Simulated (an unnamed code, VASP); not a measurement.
## W2N in two plane-wave programs

Aim: how closely do two programs agree when they are given the same cell, functional and k mesh? The cell is taken from a series of runs on this material, whose earlier steps may have relaxed, scaled, displaced or heated it; both programs get it as it stands.

Calculated with the unnamed code; plane waves, with VASP 6.6.1 beside it; PBE.

**1. The structure**

The cell holds 3 atoms: 1 N and 2 W. Its edges and angles: a = 2.780 Å, b = 2.863 Å, c = 29.624 Å, α = 90.0°, β = 90.0°, γ = 119.0°. Vacuum lies along c.

**2. The unnamed code: zone-centre phonons, PBE**

The unnamed code runs on its PAW soft_1 files.

Second derivatives magnify differences that forces hide, and they need a tight electronic threshold.

input.yaml

```yaml
crystal:
  lattice:
    - [2.7796736243, 0.0, 0.0]
    - [-1.3898368121, 2.5035586917, 0.0]
    - [0.0, 0.0, 29.6237063742]
  atoms:
    - { symbol: "N", position: [0.0, 0.0, 0.3375674831] }
    - { symbol: W, position: [0.3256368641, 0.6512737281, 0.3849607716] }
    - { symbol: W, position: [0.6743631359, 0.3487262719, 0.2901741946] }
  periodic: [true, true, false]
kpoints:
  mp_grid: { grid: [18, 18, 1] }
hamiltonian:
  xc: pbe
  pseudopotentials: { kind: paw, paw: { folder: soft_1 } }
scf:
  occupations: { method: methfessel_paxton, width: 0.2 }
output:
  eigenvalues: true
phonons:
  method: dfpt
```

The run is started by

```sh
> dft run input.yaml --threads 4 --pin off --max-ram 16384MiB --backend cpu --events-out ev --progress --plain --runs-dir out
```

Numbers of over 12 decimals in the logs are rounded to 6 here.

Log:

```text
Warning: crystal.symmetry: narrowed to the stabiliser of the run's FFT grids — unitary ops 4 → 2. A phonons.method: dfpt run fills in the rows of the dynamical matrix that it does not solve by its symmetry operations, which is exact only for operations that map its FFT grids onto themselves: filled in by any other, the frequencies could depend on the order in which like atoms are typed, or, by more than the grids' own error, on where the crystal sits among the grids' points. Excluded: 2 operations. The run can therefore solve more perturbations, solve them on more k-points, or both, and cost more. [rest of the remark cut]
Engine: dft, aarch64-unknown-linux-gnu
Pseudopotentials: kind: paw
Pseudopotential: N, paw, valence charge 5, recommended cutoff 420 eV (normal), soft_1/N.paw
Pseudopotential: W, paw, valence charge 14, recommended cutoff 420 eV (normal), soft_1/W.paw
Functional definition: PBE
  parameter kappa = 0.804
  parameter beta = 0.066725
  exchange = pbe_x(kappa = kappa, mu = beta*pi^2/3)
  correlation = pbe_c(beta = beta)
Crystal: 3 atoms, lattice volume = 206.154 Å³
Basis set: ecut = 420 eV, 4055 PW (Γ), exchange–correlation on 40×40×400 points (8 copies of the dense FFT grid, shifted against one another)
Bands: 21, of which v1, the nominal top of the filled ones, is band 17 counted from 1 (16 counted from 0)
Symmetry: 4 space group operations
k-points: 91 of 324 (irreducible under 2 space group operations, time reversal used)
Non-local potential: N, projectors of the file, l = 0: 2, l = 1: 2, l = 2: 1
Non-local potential: W, projectors of the file, l = 0: 3, l = 1: 2, l = 2: 2, l = 3: 1
PAW form: soft (Blöchl's): semilocal exchange-correlation on the pseudo side does not see the compensation charge
PAW one-centre angular grid: N, 110 points (default); XC on 64 Gauss nodes
PAW one-centre angular grid: W, 590 points (default); XC on 64 Gauss nodes
Initial density: superposition of atomic densities (neutral atoms: chi_scale 0, normalization atom)
Initial wavefunctions: pseudopotential atomic-orbital guess
Functional: x = pbe(κ = 0.804, μ = 0.219515), c = pbe(β = 0.066725)
SCF iter   1: F=—  HF=-21154.782783 eV  |F-HF|=—  |Δ(HF+E_count)|=         —  Δρ=5.37e-2  dr2=8.10e0  ethr=3.10e-3  ⟨swp⟩=11.6  Hψ=15675  notcnv=0
preconditioner: auto → LDOS  [metal: Δε(μ)=0.013 eV  Ē_g=8.236 eV  σ=0.200 eV  W_gap=0.06  n_scr=18 (ndim 8)  ℏωp=10.7 eV  f_vac=0.739  D(μ)=2.07/eV (n_scr^D=12)  β→1.0]
SCF iter   2: F=—  HF=-21153.163710 eV  |F-HF|=—  |Δ(HF+E_count)|=    1.62e0  S|Δr|=    0.00e0  Δρ=2.81e-2  dr2=1.27e0  ethr=3.10e-3  ⟨swp⟩=11.6  Hψ=24246  notcnv=0
automatic band count: the SCF goes on with 25 bands, as 21 were too few: they end inside the smearing window of the response
SCF iter   3: F=—  HF=-21152.896151 eV  |F-HF|=—  |Δ(HF+E_count)|=   2.68e-1  S|Δr|=    0.00e0  Δρ=3.74e-3  dr2=3.03e-2  ethr=3.10e-3  ⟨swp⟩=3.3  Hψ=5487  notcnv=0  defer=176
SCF iter   4: F=—  HF=-21152.903178 eV  |F-HF|=—  |Δ(HF+E_count)|=   7.03e-3  S|Δr|=    0.00e0  Δρ=1.55e-3  dr2=7.69e-3  ethr=9.17e-5  ⟨swp⟩=3.2  Hψ=4361  notcnv=0  defer=176
SCF iter   5: F=—  HF=-21152.901280 eV  |F-HF|=—  |Δ(HF+E_count)|=   1.90e-3  S|Δr|=    0.00e0  Δρ=5.55e-4  dr2=3.25e-4  ethr=2.33e-5  ⟨swp⟩=4.1  Hψ=4834  notcnv=0  defer=176
SCF iter   6: F=—  HF=-21152.901407 eV  |F-HF|=—  |Δ(HF+E_count)|=   1.27e-4  S|Δr|=    0.00e0  Δρ=2.65e-4  dr2=1.25e-4  ethr=9.85e-7  ⟨swp⟩=3.3  Hψ=4566  notcnv=0  defer=176
SCF iter   7: F=—  HF=-21152.901377 eV  |F-HF|=—  |Δ(HF+E_count)|=   3.07e-5  S|Δr|=    0.00e0  Δρ=9.19e-5  dr2=1.27e-5  ethr=3.79e-7  ⟨swp⟩=4.1  Hψ=4591  notcnv=0  defer=176
SCF iter   8: F=—  HF=-21152.901375 eV  |F-HF|=—  |Δ(HF+E_count)|=   1.70e-6  S|Δr|=    0.00e0  Δρ=1.77e-5  dr2=1.02e-6  ethr=3.86e-8  ⟨swp⟩=3.6  Hψ=4577  notcnv=0  defer=176
SCF iter   9: F=—  HF=-21152.901348 eV  |F-HF|=—  |Δ(HF+E_count)|=   2.69e-5  S|Δr|=    0.00e0  Δρ=3.86e-6  dr2=2.24e-8  ethr=3.09e-9  ⟨swp⟩=4.1  Hψ=5238  notcnv=0  defer=175
SCF iter  10: F=—  HF=-21152.901348 eV  |F-HF|=—  |Δ(HF+E_count)|=  1.82e-10  S|Δr|=    0.00e0  Δρ=7.56e-7  dr2=1.19e-9  ethr=6.79e-11  ⟨swp⟩=4.3  Hψ=5508  notcnv=0  defer=175
SCF iter  11: F=—  HF=-21152.901348 eV  |F-HF|=—  |Δ(HF+E_count)|=   3.44e-9  S|Δr|=    0.00e0  Δρ=1.34e-7  dr2=2.50e-11  ethr=3.59e-12  ⟨swp⟩=3.9  Hψ=5184  notcnv=0  defer=175
SCF iter  12: F=-21152.901348 eV  HF=-21152.901348 eV  |F-HF|=7.64e-11  |Δ(HF+E_count)|=  2.22e-10  S|Δr|=    0.00e0  Δρ=1.97e-8  dr2=6.30e-13  ethr=1.00e-12  ⟨swp⟩=26.1  Hψ=20872  notcnv=0
SCF 1 converged in 12 iterations: F = -21152.901348 eV  dr2 = 6.30e-13
  greatest PAW one-centre occupation: 0.999 electrons in one spin orbital (limit 2), on the W atom at site 2 (counted from 0), in its partial waves of l = 0
DFPT response loops at Γ: preconditioner auto → none (partly filled bands, converged f_vac=0.744); β = 0.50; Broyden in place of MSR1
SCF converged after 12 iterations
Stability not checked: this state was not tested for a lower state beside it, because cold or Methfessel-Paxton smearing, or corrected tetrahedra, fill the levels in a way that the test cannot read (fill_not_monotonic; see scf.lower_state_search)
Free energy (F): -21152.901348 eV
Harris-Foulkes:  -21152.901348 eV  (|F-HF|=7.64e-11)
Internal energy: -21152.903331 eV  (E = F + TS)
E sigma→0 (E₀):  -21152.901844 eV
Entropy (-TS):   0.001983 eV (0.661 meV/atom)
Fermi energy:    -5.212026 eV
Step filling:    the computed levels leave a gap of 0.0020 eV = 0.0 smearing widths at the electron count; against every level under it full and every level over it empty, smearing changes F+E_penalty+E_count by +0.939 meV and its σ→0 estimate by +0.443 meV
--- Per-component energies (eV) ---
  E_band       = -1034.215621
  E_kinetic    = 967.541671
  E_local      = -83747.252670  (includes V_loc(G=0)·N_el)
  E_nonlocal   = -15.312567
  E_hartree    = 41318.901467
  E_xc         = -590.987526
  E_vxc        = -532.998357  (∫ρ·V_xc dr)
  E_paw        = -17283.120046  (= ΣΔE_a)
  E_vpaw       = -343.997671  (= ΣTr[D̂ρ^β])
  E_aug_tail   = 0.001123  (compensation charges beyond the density's cutoff)
  E_ewald      = 38197.325216
  E_smearing   = 0.001983  (= −TS)
  E_closure    = -0.000000  (closes the sum)
  Σ components = -21152.901348   (vs F -21152.901348, Δ=0.00e0)
--- Band table (eV; the first three rows and the last of 91) ---
  k-point 0: bands = [... 13 lower, -6.8588, -6.6779, -6.5306, -6.0161, -5.9102, -4.9602, -4.1734, -4.1044, ... 4 higher]
  k-point 1: bands = [... 13 lower, -7.0866, -6.6738, -6.5931, -5.8711, -5.8077, -5.1269, -4.3202, -3.7550, ... 4 higher]
  k-point 2: bands = [... 13 lower, -7.5950, -6.8536, -6.4783, -5.6609, -5.5049, -5.3076, -4.4331, -3.4791, ... 4 higher]
  k-point 90: bands = [... 13 lower, -7.3390, -7.0359, -6.5000, -4.9603, -4.0326, -3.5981, -2.1968, -2.0495, ... 4 higher]
  ° read free of the cell's end (the report's vacuum.weakly_bound_levels)
--- Phonons (Γ-DFPT): 9 representative perturbations + reference, on 91 of 324 k-points (Σ response iterations 47) ---
  ASR residual: 5.706e-5 → 0.000e0 eV/Å²; symmetrization residual: 1.065e-5 eV/Å²
  The last average, over the group as it would stand without the narrowing to the FFT grids, took up to 9.871e-7 eV/Å² of the zone centre's force constants
  ASR residual per site (eV/Å²): 4.00e-5 5.51e-5 5.71e-5
  Γ frequencies (cm⁻¹): 0.00 0.00 0.00 74.40 90.48 137.94 213.67 313.33 596.70
  non-analytic LO–TO correction: not included (Born effective charges unavailable; polar crystals: no LO–TO splitting at Γ)
```

Elapsed: 2.3 min, on 4 threads of Arm Neoverse V1, shared host; peak memory 1.4 GiB.

(Part 1 of 2 ends here.)

[Lines on the potential files, build, host, timing and source positions are cut from VASP's logs without a mark.]

[Logs are printed without paths, hosts, clocks, repeated set-up lines and the standing remarks that a program may print on its own settings, such as how far it seeks lower states.]

[Hosts, paths, dates, database ids (printed as entryN), source tags and the programs' standing remarks are cut or masked in the printed files.]

[VASP runs that did not converge can be left out without a line of their own.]
